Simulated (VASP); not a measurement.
Write the native input for VASP 6.6.1 that does the following.

| Property | Result |
| --- | --- |
| Task | relaxation of cell and atoms |
| Functional | PBE |
| Potentials or basis | VASP PAW PBE potentials, release 64 (Sn_d, Te) |
| Cutoff | 600 eV |
| k mesh | 4 × 4 × 2 |
| Occupations | gaussian, width 0.1 eV |
| Spin | no spin polarisation |
| Dipole correction | no |
| Further INCAR settings | ALGO = Normal; EDIFF = 1e-06; IBRION = 2; EDIFFG = -0.04; NSW = 90; ISIF = 3 |

The structure of SnTe5 lies in POSCAR:

```
SnTe5
1.0
    3.7768406767      0.0000000000      0.0000000000
    0.0000000000      3.7768406767      0.0000000000
    0.0000000000      0.0000000000     12.0913220392
Sn Te
1 5
Direct
    0.5000000000      0.5000000000      0.0000000000
    0.5000000000      0.5000000000      0.3427676019
    0.5000000000      0.5000000000      0.6572323981
    0.0000000000      0.0000000000      0.1591559883
    0.0000000000      0.0000000000      0.8408440117
    0.0000000000      0.0000000000      0.5000000000
```

One way to write it, as run:

INCAR

```
SYSTEM = SnTe5
PREC = Accurate ; ENCUT = 600
EDIFF = 1E-6 ; ISMEAR = 0
SIGMA = 0.1 ; LREAL = .FALSE.
LASPH = .TRUE. ; NELM = 60
ALGO = Normal ; ISIF = 3
LWAVE = .FALSE. ; LCHARG = .FALSE.
GGA = PE ; IBRION = 2
NSW = 90 ; EDIFFG = -0.04
```

KPOINTS

```
Automatic mesh
0
G
  4 4 2
  0 0 0
```

Potentials or basis: VASP PAW PBE potentials, release 64 (Sn_d, Te).

The run is started by

```console
$ cat potpaw_PBE.64/Sn_d/POTCAR potpaw_PBE.64/Te/POTCAR > POTCAR
$ mpirun -np 1 vasp_std > vasp.out
```

It gave:

* Relaxed volume: 29.09 Å³/atom
* Relaxed cell: a = 3.838 Å, b = 3.838 Å, c = 11.846 Å, α = 90.00°, β = 90.00°, γ = 90.00°
* Space group after relaxing (to 0.05 Å): P4/mmm (No. 123)
* Energy gained by relaxing: 6.0 meV/atom
* Ionic steps: 7
* Pressure after relaxing: -0.1 GPa
* Largest force after relaxing: 0.022 eV/Å

Caveat: the k points lie up to 0.41 Å⁻¹ apart in the final cell.

Run time: 10 min on 1 thread of Intel Xeon 6975P-C (shared host), peak memory 0.33 GiB.

Checking the settings:

There is a warning in the output of the VASP run above:

```
Your highest band is occupied at some k-points! Unless you are
performing a calculation for an insulator or semiconductor, without
unoccupied bands, you have included TOO FEW BANDS!! Please increase
the parameter NBANDS in file INCAR to ensure that the highest band
is unoccupied at all k-points. It is always recommended to include
a few unoccupied bands to accelerate the convergence of
molecular-dynamics runs (even for insulators or semiconductors),
since the presence of unoccupied bands improves wavefunction
prediction and helps to suppress 'band-crossings'.
```

With 26 bands the highest one wasn't always empty. A run without an empty band can't tell whether further states should be occupied, and if they should, its results are off.

The run was repeated with this line in the INCAR, and nothing else changed:

```
NBANDS = 37
```

The warning no longer appears.

|  | first run | second run |
| --- | --- | --- |
| relaxed volume per atom (Å³) | 29.09 | 29.09 |
| relaxed length of the first cell vector (Å) | 3.838 | 3.838 |
| relaxed length of the third cell vector (Å) | 11.846 | 11.845 |

Here the values hardly move, which could only be known by checking.

Both runs used VASP 6.6.1, the later one in a build with local bug fixes. The second took 5.1 min on one core of an Intel Xeon 6975P-C, on a shared host.
